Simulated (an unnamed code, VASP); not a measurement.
# SnTeSe: VASP beside the unnamed code

Wanted: the spread between two codes on one cell, functional and k mesh. The cell is taken from a series of runs on this material, whose earlier steps may have relaxed, scaled, displaced or heated it; both programs get it as it stands.

Method: plane waves, with VASP 6.6.1 beside it; PBE, in the unnamed code.

**1. Set-up**

The cell holds 3 atoms: 1 Sn, 1 Se and 1 Te. Its edges and angles: a = 4.152 Å, b = 4.033 Å, c = 30.000 Å, α = 90.0°, β = 90.0°, γ = 121.0°. Vacuum lies along c.

Structure file:

```xyz
3
Lattice="4.1523 0.0000 0.0000 -2.0762 3.4577 0.0000 0.0000 0.0000 30.0000" Properties=species:S:1:pos:R:3
Sn    0.0000    0.0125   10.0527
Se    0.0000    2.3162   11.5938
Te    2.0762    1.1290    8.2536
```

**2. VASP: zone-centre phonons, PBE**

Second derivatives magnify differences that forces hide, and they need a tight electronic threshold.

Lines of VASP's logs that name or quote its potential files are left out.

INCAR reads:

```
SYSTEM = SnTeSe
PREC = Accurate
ENCUT = 500
EDIFF = 1E-08
NELM = 120
ISMEAR = 1
SIGMA = 0.2
LREAL = .FALSE.
ALGO = Normal
GGA = PE
NBANDS = 19
LORBIT = 11
LWAVE = .FALSE.
LCHARG = .FALSE.
ISIF = 2
LDIPOL = .TRUE.
IDIPOL = 3
DIPOL = 0.5 0.5 0.332
LVHAR = .TRUE.
IBRION = 8
LASPH = .TRUE.
GGA_COMPAT = .FALSE.
NELMDL = -8
KPAR = 2
```

POSCAR reads:

```
SnTeSe
1.0
    4.1523167699      0.0000000000      0.0000000000
   -2.0761583849      3.4577036608      0.0000000000
    0.0000000000      0.0000000000     30.0000000000
Sn Se Te
1 1 1
Direct
    0.0018140477      0.0036280953      0.3350889878
    0.3349293706      0.6698587410      0.3864588080
    0.6632565820      0.3265131638      0.2751188707
```

KPOINTS reads:

```
Automatic mesh
0
Gamma
12 12 1
0 0 0
```

PAW data sets: Sn_d, Se and Te (PBE family, release 64).

On the command line:

```bash
mpirun -np 2 vasp_std
```

Numbers of over 12 decimals in the logs are rounded to 6 here.

Output:

```text
[banner, memory and clock lines left out]
running    2 mpi-ranks, on    1 nodes
 distrk:  each k-point on    1 cores,    2 groups
 distr:  one band on    1 cores,    1 groups

 POSCAR found type information on POSCAR SnSeTe
 POSCAR found :  3 types and       3 ions
 LDA part: xc-table for (Slater+PW92), standard interpolation
 POSCAR, INCAR and KPOINTS ok, starting setup
 FFT: planning ... GRIDC
 FFT: planning ... GRID_SOFT
 FFT: planning ... GRID
 WAVECAR not read
 entering main loop
       N       E                     dE             d eps       ncg     rms          rms(c)
DAV:   1     0.165708009559E+03    0.16571E+03   -0.99062E+03  1970   0.961E+02
DAV:   2     0.721329459432E+01   -0.15849E+03   -0.15543E+03  2228   0.209E+02
DAV:   3    -0.106175310535E+02   -0.17831E+02   -0.17736E+02  2082   0.805E+01
DAV:   4    -0.111784170306E+02   -0.56089E+00   -0.55971E+00  2327   0.171E+01
DAV:   5    -0.111904529890E+02   -0.12036E-01   -0.12036E-01  2398   0.232E+00
DAV:   6    -0.111905868339E+02   -0.13384E-03   -0.13384E-03  2401   0.225E-01
DAV:   7    -0.111905919774E+02   -0.51435E-05   -0.51434E-05  2476   0.382E-02
DAV:   8    -0.111905920626E+02   -0.85173E-07   -0.84974E-07  2412   0.489E-03    0.549E+00
DAV:   9    -0.109967994577E+02    0.19379E+00   -0.69646E-01  2111   0.643E+00    0.334E+00
DAV:  10    -0.109985495690E+02   -0.17501E-02   -0.39536E-01  1785   0.342E+00    0.991E-01
DAV:  11    -0.109876461348E+02    0.10903E-01   -0.12905E-01  1943   0.167E+00    0.337E-01
DAV:  12    -0.109865799944E+02    0.10661E-02   -0.70641E-03  2002   0.666E-01    0.218E-01
DAV:  13    -0.109866314311E+02   -0.51437E-04   -0.27982E-03  2047   0.227E-01    0.956E-02
DAV:  14    -0.109866114312E+02    0.20000E-04   -0.97596E-04  2121   0.157E-01    0.358E-02
[...]
DAV:  24    -0.109868051870E+02   -0.18252E-05   -0.26363E-08  1809   0.492E-04    0.279E-04
DAV:  25    -0.109868062336E+02   -0.10466E-05   -0.18346E-08  1787   0.471E-04    0.266E-04
DAV:  26    -0.109868065046E+02   -0.27106E-06   -0.61090E-11  1875   0.171E-04    0.170E-04
DAV:  27    -0.109868067840E+02   -0.27935E-06   -0.60460E-10  1468   0.125E-04    0.494E-05
DAV:  28    -0.109868069095E+02   -0.12553E-06    0.58771E-10  1826   0.842E-05    0.779E-05
DAV:  29    -0.109868069574E+02   -0.47838E-07    0.10585E-09  1675   0.532E-05    0.360E-05
DAV:  30    -0.109868069831E+02   -0.25755E-07    0.11615E-09  1720   0.458E-05    0.282E-05
DAV:  31    -0.109868069896E+02   -0.64651E-08    0.12751E-09  1477   0.315E-05
   1 F= -.10986807E+02 E0= -.10986915E+02  d E =0.324672E-03
 Linear response reoptimize wavefunctions to high precision
DAV:   1    -0.109868069911E+02   -0.15443E-08    0.13036E-09  1766   0.133E-05
DAV:   2    -0.109868069910E+02    0.10186E-09    0.12998E-09  1135   0.434E-06
DAV:   3    -0.109868069911E+02   -0.30923E-10    0.13017E-09  1171   0.281E-06
 Linear response DOF=           9
 Linear response progress:
  Degree of freedom:   1/  9
       N       E                     dE             d eps       ncg     rms          rms(c)
RMM:   1    -0.210536298716E+00   -0.21054E+00    0.57975E-01  3326   0.123E+01
RMM:   2    -0.215981403489E+00   -0.54451E-02   -0.14519E-02  5099   0.856E-01    0.799E-02
RMM:   3    -0.215869290863E+00    0.11211E-03   -0.12196E-03  5569   0.243E-01    0.420E-02
RMM:   4    -0.215645519914E+00    0.22377E-03   -0.13114E-04  5719   0.795E-02    0.203E-02
RMM:   5    -0.215526515907E+00    0.11900E-03   -0.22365E-05  5552   0.337E-02    0.540E-03
RMM:   6    -0.215527900650E+00   -0.13847E-05   -0.41335E-06  6282   0.129E-02    0.278E-03
RMM:   7    -0.215536628332E+00   -0.87277E-05   -0.26776E-07  5968   0.499E-03    0.262E-04
RMM:   8    -0.215536359309E+00    0.26902E-06   -0.90708E-08  6338   0.204E-03    0.234E-04
RMM:   9    -0.215537888842E+00   -0.15295E-05    0.12429E-08  6081   0.912E-04    0.400E-05
RMM:  10    -0.215537930927E+00   -0.42085E-07    0.58579E-08  6521   0.425E-04    0.194E-05
RMM:  11    -0.215537911212E+00    0.19715E-07    0.54641E-09  6381   0.205E-04    0.152E-05
RMM:  12    -0.215537903489E+00    0.77228E-08    0.27490E-08  6272   0.109E-04    0.580E-06
[...]
RMM:  10    -0.806809086304E-01    0.13378E-06    0.69104E-08  5613   0.854E-05    0.994E-06
RMM:  11    -0.806809514984E-01   -0.42868E-07   -0.62203E-09  6333   0.290E-05    0.651E-06
RMM:  12    -0.806809842523E-01   -0.32754E-07    0.12553E-08  5675   0.126E-05    0.194E-06
RMM:  13    -0.806809877432E-01   -0.34908E-08    0.80093E-09  5735   0.462E-06    0.907E-07
 first order change of Fermi-energy  -0.12251E-03
 force on displaced ion       2 direction 1 :  -1.807  -0.004  -0.000
 Linear response progress:
  Degree of freedom:   5/  9
       N       E                     dE             d eps       ncg     rms          rms(c)
RMM:   1    -0.803270135881E-01   -0.80327E-01    0.84557E-02  3740   0.136E+00
RMM:   2    -0.797049434601E-01    0.62207E-03   -0.25926E-03  2780   0.261E-01    0.850E-02
RMM:   3    -0.798936985892E-01   -0.18876E-03   -0.17023E-04  3127   0.744E-02    0.447E-02
RMM:   4    -0.801657041213E-01   -0.27201E-03   -0.56730E-05  3168   0.428E-02    0.710E-03
RMM:   5    -0.801863892035E-01   -0.20685E-04   -0.52563E-06  3415   0.136E-02    0.352E-03
[...]
RMM:   8    -0.103124598535E+00   -0.69764E-05   -0.80179E-07  3407   0.336E-03    0.178E-03
RMM:   9    -0.103174088216E+00   -0.49490E-04   -0.17057E-06  3002   0.364E-03    0.119E-03
RMM:  10    -0.103187115461E+00   -0.13027E-04   -0.65376E-07  3243   0.178E-03    0.500E-04
RMM:  11    -0.103201649234E+00   -0.14534E-04   -0.84681E-07  2968   0.188E-03    0.316E-04
RMM:  12    -0.103201384172E+00    0.26506E-06   -0.81947E-08  3451   0.648E-04    0.196E-04
RMM:  13    -0.103201938188E+00   -0.55402E-06   -0.36829E-07  3099   0.925E-04    0.129E-04
RMM:  14    -0.103201211753E+00    0.72643E-06   -0.31892E-07  3514   0.226E-04    0.611E-05
[...]
RMM:  18    -0.103198527995E+00    0.53931E-07    0.18318E-08  3437   0.351E-05    0.765E-06
RMM:  19    -0.103198475126E+00    0.52869E-07    0.32196E-08  3284   0.219E-05    0.359E-06
RMM:  20    -0.103198530684E+00   -0.55558E-07    0.99789E-10  3173   0.106E-05    0.128E-06
RMM:  21    -0.103198616212E+00   -0.85528E-07   -0.27204E-09  3035   0.833E-06    0.163E-06
RMM:  22    -0.103198701454E+00   -0.85241E-07    0.12519E-09  3083   0.527E-06    0.834E-07
RMM:  23    -0.103198761058E+00   -0.59605E-07   -0.27197E-10  2900   0.406E-06    0.756E-07
RMM:  24    -0.103198776105E+00   -0.15046E-07    0.20372E-09  2254   0.331E-06    0.435E-07
RMM:  25    -0.103198779503E+00   -0.33983E-08   -0.10696E-10  2013   0.270E-06    0.106E-07
 first order change of Fermi-energy  -0.50499E+00
 force on displaced ion       2 direction 3 :  -0.000  -0.315  -7.890
 Linear response progress:
  Degree of freedom:   7/  9
       N       E                     dE             d eps       ncg     rms          rms(c)
RMM:   1    -0.445970056788E-01   -0.44597E-01    0.33762E-02  6338   0.892E-01
RMM:   2    -0.443289195604E-01    0.26809E-03   -0.21300E-03  5010   0.233E-01    0.627E-02
RMM:   3    -0.444435575280E-01   -0.11464E-03   -0.14581E-04  5481   0.692E-02    0.429E-02
RMM:   4    -0.445675468616E-01   -0.12399E-03   -0.20647E-05  5588   0.283E-02    0.136E-02
RMM:   5    -0.446218675147E-01   -0.54321E-04   -0.23037E-06  5801   0.105E-02    0.307E-03
RMM:   6    -0.446237093194E-01   -0.18418E-05   -0.38454E-07  5639   0.374E-03    0.497E-04
RMM:   7    -0.446251208753E-01   -0.14116E-05   -0.23921E-07  5865   0.984E-04    0.223E-04
RMM:   8    -0.446258917751E-01   -0.77090E-06   -0.37457E-08  5574   0.366E-04    0.423E-05
RMM:   9    -0.446259297461E-01   -0.37971E-07    0.51290E-08  6340   0.116E-04    0.204E-05
RMM:  10    -0.446259034825E-01    0.26264E-07   -0.46405E-08  5754   0.421E-05    0.820E-06
RMM:  11    -0.446259176236E-01   -0.14141E-07   -0.45508E-08  5867   0.164E-05    0.424E-06
RMM:  12    -0.446259445263E-01   -0.26903E-07   -0.89358E-09  5985   0.691E-06    0.129E-06
RMM:  13    -0.446259510768E-01   -0.65505E-08    0.88320E-09  4854   0.323E-06    0.400E-07
 first order change of Fermi-energy  -0.15242E-03
 force on displaced ion       3 direction 1 :  -1.965   0.002   0.001
 Linear response progress:
  Degree of freedom:   8/  9
       N       E                     dE             d eps       ncg     rms          rms(c)
RMM:   1    -0.438459939381E-01   -0.43846E-01    0.32352E-02  3685   0.880E-01
RMM:   2    -0.436822830343E-01    0.16371E-03   -0.20170E-03  2919   0.230E-01    0.634E-02
RMM:   3    -0.437977434400E-01   -0.11546E-03   -0.14011E-04  3241   0.686E-02    0.417E-02
RMM:   4    -0.439218885583E-01   -0.12415E-03   -0.22344E-05  3241   0.284E-02    0.134E-02
RMM:   5    -0.439778052001E-01   -0.55917E-04   -0.35065E-06  3297   0.116E-02    0.401E-03
RMM:   6    -0.439769195536E-01    0.88565E-06   -0.58187E-07  3139   0.405E-03    0.229E-03
RMM:   7    -0.439789048147E-01   -0.19853E-05   -0.16363E-07  3228   0.236E-03    0.361E-04
RMM:   8    -0.439804855128E-01   -0.15807E-05    0.10244E-08  3363   0.648E-04    0.190E-04
RMM:   9    -0.439811437505E-01   -0.65824E-06    0.45149E-08  3286   0.297E-04    0.334E-05
RMM:  10    -0.439811513615E-01   -0.76110E-08    0.36629E-08  3518   0.956E-05    0.208E-05
 first order change of Fermi-energy  -0.20919E+00
 force on displaced ion       3 direction 2 :  -0.000  -1.824   0.212
 Linear response progress:
  Degree of freedom:   9/  9
       N       E                     dE             d eps       ncg     rms          rms(c)
RMM:   1    -0.788365590416E-01   -0.78837E-01    0.41624E-02  3733   0.131E+00
RMM:   2    -0.701177959852E-01    0.87188E-02   -0.74997E-03  3257   0.410E-01    0.179E-01
RMM:   3    -0.691431301066E-01    0.97467E-03   -0.48973E-03  3230   0.255E-01    0.144E-01
RMM:   4    -0.677895174812E-01    0.13536E-02   -0.54391E-04  2935   0.105E-01    0.556E-02
RMM:   5    -0.678026838486E-01   -0.13166E-04   -0.12435E-04  3162   0.485E-02    0.250E-02
RMM:   6    -0.678704021684E-01   -0.67718E-04   -0.11886E-05  3346   0.170E-02    0.133E-02
RMM:   7    -0.679663612352E-01   -0.95959E-04   -0.65967E-06  3074   0.106E-02    0.228E-03
RMM:   8    -0.679844791709E-01   -0.18118E-04   -0.10943E-06  3493   0.420E-03    0.165E-03
RMM:   9    -0.680325332339E-01   -0.48054E-04   -0.13750E-06  3044   0.336E-03    0.845E-04
RMM:  10    -0.680475207490E-01   -0.14988E-04   -0.52911E-07  3221   0.168E-03    0.553E-04
RMM:  11    -0.680611500068E-01   -0.13629E-04   -0.90024E-07  2987   0.199E-03    0.264E-04
RMM:  12    -0.680621477148E-01   -0.99771E-06   -0.99956E-08  3401   0.675E-04    0.186E-04
RMM:  13    -0.680624971795E-01   -0.34946E-06   -0.45044E-07  3039   0.916E-04    0.834E-05
RMM:  14    -0.680617712484E-01    0.72593E-06    0.13795E-07  3468   0.305E-04    0.605E-05
[...]
RMM:  18    -0.680592697130E-01    0.17702E-06   -0.27743E-08  3274   0.446E-05    0.540E-06
RMM:  19    -0.680591996597E-01    0.70053E-07    0.23560E-08  3380   0.216E-05    0.213E-06
RMM:  20    -0.680592498001E-01   -0.50140E-07   -0.15041E-09  3213   0.920E-06    0.134E-06
RMM:  21    -0.680593429323E-01   -0.93132E-07    0.42837E-09  2939   0.782E-06    0.118E-06
RMM:  22    -0.680594080070E-01   -0.65075E-07   -0.48307E-09  3045   0.401E-06    0.774E-07
RMM:  23    -0.680594608582E-01   -0.52851E-07    0.11137E-09  2758   0.337E-06    0.312E-07
RMM:  24    -0.680594713410E-01   -0.10483E-07    0.17149E-10  2296   0.213E-06    0.214E-07
RMM:  25    -0.680594777822E-01   -0.64412E-08    0.34373E-10  1843   0.164E-06    0.755E-08
 first order change of Fermi-energy  -0.12807E+01
 force on displaced ion       3 direction 3 :   0.000   0.228  -6.305
 Linear response finished
```

Hardware: 2 MPI ranks of Intel Xeon 6975P-C (Granite Rapids), shared host.

OUTCAR, selected parts (step 2):

```text
ion  position               nearest neighbor table
   1  0.002  0.004  0.335-   2 2.77   2 2.83   2 2.83   3 2.95   3 2.97   3 2.97
   2  0.335  0.670  0.386-   1 2.77   1 2.83   1 2.83
   3  0.663  0.327  0.275-   1 2.95   1 2.97   1 2.97

  LATTYP: Found a base centered orthorhombic cell.
 ALAT       =     4.1523167699
 B/A-ratio  =     1.6654334688
 C/A-ratio  =     7.2248823157

 Subroutine GETGRP returns: Found  2 space group operations
 (whereof  2 operations were pure point group operations)

The static configuration has the point symmetry C_1h.

 Found     43 irreducible k-points:

   k-points           NKPTS =     43   k-points in BZ     NKDIM =     43   number of bands    NBANDS=     19

   dimension x,y,z NGX =    30 NGY =   30 NGZ =  224
   dimension x,y,z NGXF=    60 NGYF=   60 NGZF=  448

   ENCUT  =  500.0 eV  36.75 Ry    6.06 a.u.   7.57  7.35 54.70*2*pi/ulx,y,z

   NELECT =      26.0000    total number of electrons

 k-points in reciprocal lattice and weights: Automatic mesh
   0.00000000  0.00000000  0.00000000       0.007
   0.08333333  0.00000000  0.00000000       0.028
   0.16666667 -0.00000000  0.00000000       0.028
   0.25000000 -0.00000000  0.00000000       0.028
   0.33333333 -0.00000000  0.00000000       0.028
   0.41666667 -0.00000000  0.00000000       0.028
   0.50000000 -0.00000000  0.00000000       0.014
   0.00000000  0.08333333  0.00000000       0.014
   0.08333333  0.08333333  0.00000000       0.028
[...]
0.16666667  0.41666667  0.00000000       0.014
   0.00000000  0.50000000  0.00000000       0.007

 dipolmoment           0.000000      0.000000      0.030274 electrons x Angstroem

 average (electrostatic) potential at core
       1-110.4484       2 -61.1935       3 -97.0998

  Total       -1.2770936     -0.6204238      0.0248121     -0.0000000      0.0017597      0.0000000
  in kB       -4.7504397     -2.3078074      0.0922941     -0.0000000      0.0065454      0.0000000
  external PRESSURE =      -2.3219843 kB  Pullay stress =       0.0000000 kB

  energy-cutoff  :      500.00
  volume of cell :      430.72
      direct lattice vectors                 reciprocal lattice vectors
     4.152316770  0.000000000  0.000000000     0.240829411  0.144604642  0.000000000
    -2.076158385  3.457703661  0.000000000     0.000000000  0.289209284  0.000000000
     0.000000000  0.000000000 30.000000000     0.000000000  0.000000000  0.033333333

 POSITION                                       TOTAL-FORCE (eV/Angst)
 -----------------------------------------------------------------------------------
      0.00000      0.01254     10.05267        -0.000000     -0.000112     -0.003818
      0.00000      2.31617     11.59376         0.000000      0.000734      0.012886
      2.07616      1.12899      8.25357        -0.000000     -0.000622     -0.009068
 -----------------------------------------------------------------------------------
    total drift:                               -0.000000     -0.000381     -0.000840

 Eigenvectors and eigenvalues of the dynamical matrix
 ----------------------------------------------------

   1 f  =    5.920940 THz    37.202365 2PiTHz  197.501311 cm-1    24.487031 meV
             X         Y         Z           dx          dy          dz
      0.000000  0.012545 10.052670    -0.000000   -0.041771   -0.569550
      0.000000  2.316173 11.593764     0.000000    0.060232    0.788399
      2.076158  1.128986  8.253566    -0.000000   -0.007127    0.220494

   2 f  =    3.844060 THz    24.152940 2PiTHz  128.224034 cm-1    15.897747 meV
             X         Y         Z           dx          dy          dz
      0.000000  0.012545 10.052670    -0.000000   -0.071286    0.279733
      0.000000  2.316173 11.593764     0.000000    0.009774    0.435894
      2.076158  1.128986  8.253566     0.000000    0.060588   -0.850234

   3 f  =    3.524471 THz    22.144906 2PiTHz  117.563707 cm-1    14.576035 meV
             X         Y         Z           dx          dy          dz
      0.000000  0.012545 10.052670    -0.000000   -0.749398    0.002282
      0.000000  2.316173 11.593764     0.000000    0.606877   -0.093421
      2.076158  1.128986  8.253566     0.000000    0.244467    0.040085

   4 f  =    3.058612 THz    19.217825 2PiTHz  102.024308 cm-1    12.649396 meV
             X         Y         Z           dx          dy          dz
      0.000000  0.012545 10.052670     0.763805   -0.000000    0.000000
      0.000000  2.316173 11.593764    -0.586936    0.000000   -0.000000
      2.076158  1.128986  8.253566    -0.268530    0.000000    0.000000

   5 f  =    2.403912 THz    15.104227 2PiTHz   80.185888 cm-1     9.941779 meV
             X         Y         Z           dx          dy          dz
      0.000000  0.012545 10.052670     0.235072    0.000000    0.000000
      0.000000  2.316173 11.593764     0.640424    0.000000   -0.000000
      2.076158  1.128986  8.253566    -0.731162   -0.000000   -0.000000

   6 f  =    2.227340 THz    13.994791 2PiTHz   74.296071 cm-1     9.211535 meV
             X         Y         Z           dx          dy          dz
      0.000000  0.012545 10.052670    -0.000000    0.259395    0.009563
      0.000000  2.316173 11.593764    -0.000000    0.619790   -0.013524
      2.076158  1.128986  8.253566     0.000000   -0.737067   -0.070934

   7 f/i=    0.002555 THz     0.016053 2PiTHz    0.085225 cm-1     0.010567 meV
             X         Y         Z           dx          dy          dz
      0.000000  0.012545 10.052670    -0.000000    0.603537   -0.000215
      0.000000  2.316173 11.593764    -0.000000    0.492791   -0.000057
      2.076158  1.128986  8.253566    -0.000000    0.626817   -0.000370

   8 f/i=    0.012447 THz     0.078206 2PiTHz    0.415185 cm-1     0.051476 meV
             X         Y         Z           dx          dy          dz
      0.000000  0.012545 10.052670     0.601118    0.000000   -0.000000
      0.000000  2.316173 11.593764     0.495342    0.000000   -0.000000
      2.076158  1.128986  8.253566     0.627131    0.000000   -0.000000

   9 f/i=    1.265673 THz     7.952456 2PiTHz   42.218298 cm-1     5.234399 meV
             X         Y         Z           dx          dy          dz
      0.000000  0.012545 10.052670     0.000000    0.005811   -0.772830
      0.000000  2.316173 11.593764    -0.000000   -0.031527   -0.423690
      2.076158  1.128986  8.253566     0.000000    0.018610   -0.471005

 ELASTIC MODULI CONTR FROM IONIC RELAXATION (kBar)
 Direction    XX          YY          ZZ          XY          YZ          ZX
 --------------------------------------------------------------------------------
 XX         -30.5132    -31.3755    -59.7370     -0.0000      7.7395      0.0000
 YY         -31.3755    -54.6885    -71.0847     -0.0000     -5.5631     -0.0000
 ZZ         -59.7370    -71.0847   -137.7928     -0.0000      5.9563      0.0000
 XY          -0.0000     -0.0000     -0.0000     -7.9085     -0.0000     -3.4276
 YZ           7.7395     -5.5631      5.9563     -0.0000    -15.9670     -0.0000
 ZX           0.0000     -0.0000      0.0000     -3.4276     -0.0000    -61.1544
 --------------------------------------------------------------------------------

 vacuum level on the upper side and lower side of the slab         2.332         1.951
```

Energies printed during the response cycles are not total energies of the cell.

**A fault in the set-up: the dipole correction in a response run**

The input of VASP's phonon run in step 2 combines linear response (IBRION = 8) with the dipole correction (LDIPOL). VASP doesn't warn of that, but in this version the combination can spoil the modes that move atoms along the normal. The modes show it: a free slab can be moved in any direction at no cost, so three of them must be zero, yet only two lie within 10 cm⁻¹ of zero.

The rerun leaves the dipole correction out. Changes to INCAR:

```diff
-LDIPOL = .TRUE.
-IDIPOL = 3
-DIPOL = 0.5 0.5 0.332
-LVHAR = .TRUE.
-KPAR = 2
+KPAR = 8
```

KPAR shares the k points among the ranks. The runs side by side:

| run | LDIPOL |
| --- | --- |
| first run | on |
| rerun | off |
| finite displacements | on |

The modes in cm⁻¹, with imaginary ones negative and each column sorted, so that a row need not be the same vibration throughout:

| no. | first run | rerun | finite displacements |
| --- | --- | --- | --- |
| 1 | -42.2 | -0.4 | -0.3 |
| 2 | -0.4 | -0.2 | -0.2 |
| 3 | -0.1 | -0.1 | -0.1 |
| 4 | 74.3 | 74.3 | 74.3 |
| 5 | 80.2 | 80.2 | 80.2 |
| 6 | 102.0 | 102.0 | 102.0 |
| 7 | 117.6 | 117.5 | 117.5 |
| 8 | 128.2 | 131.9 | 131.9 |
| 9 | 197.5 | 203.3 | 203.5 |

Finite displacements (IBRION = 6) are an independent check, and do work with the dipole correction. Row by row, the rerun and that check differ by at most 0.3 cm⁻¹. Differences are taken before rounding. The first run was on 2 MPI ranks of Intel Xeon 6975P-C (Granite Rapids), shared host. The new runs used another build of VASP 6.6.1, on 8 MPI ranks of AMD EPYC (Zen 4) in a virtual machine, shared host.

Row by row, the first run and the rerun differ most at no. 1 (-42.2 against -0.4 cm⁻¹) and no. 9 (197.5 against 203.3 cm⁻¹). These values supersede the first ones. Other numbers and conclusions above still rest on the first settings, and may be off too.

(Part 1 of 2 ends here.)

[Lines on the potential files, build, host, timing and source positions are cut from VASP's logs without a mark.]

[Logs are printed without paths, hosts, clocks, repeated set-up lines and the standing remarks that a program may print on its own settings, such as how far it seeks lower states.]

[Hosts, paths, dates, database ids (printed as entryN), source tags and the programs' standing remarks are cut or masked in the printed files.]

[VASP runs that did not converge can be left out without a line of their own.]
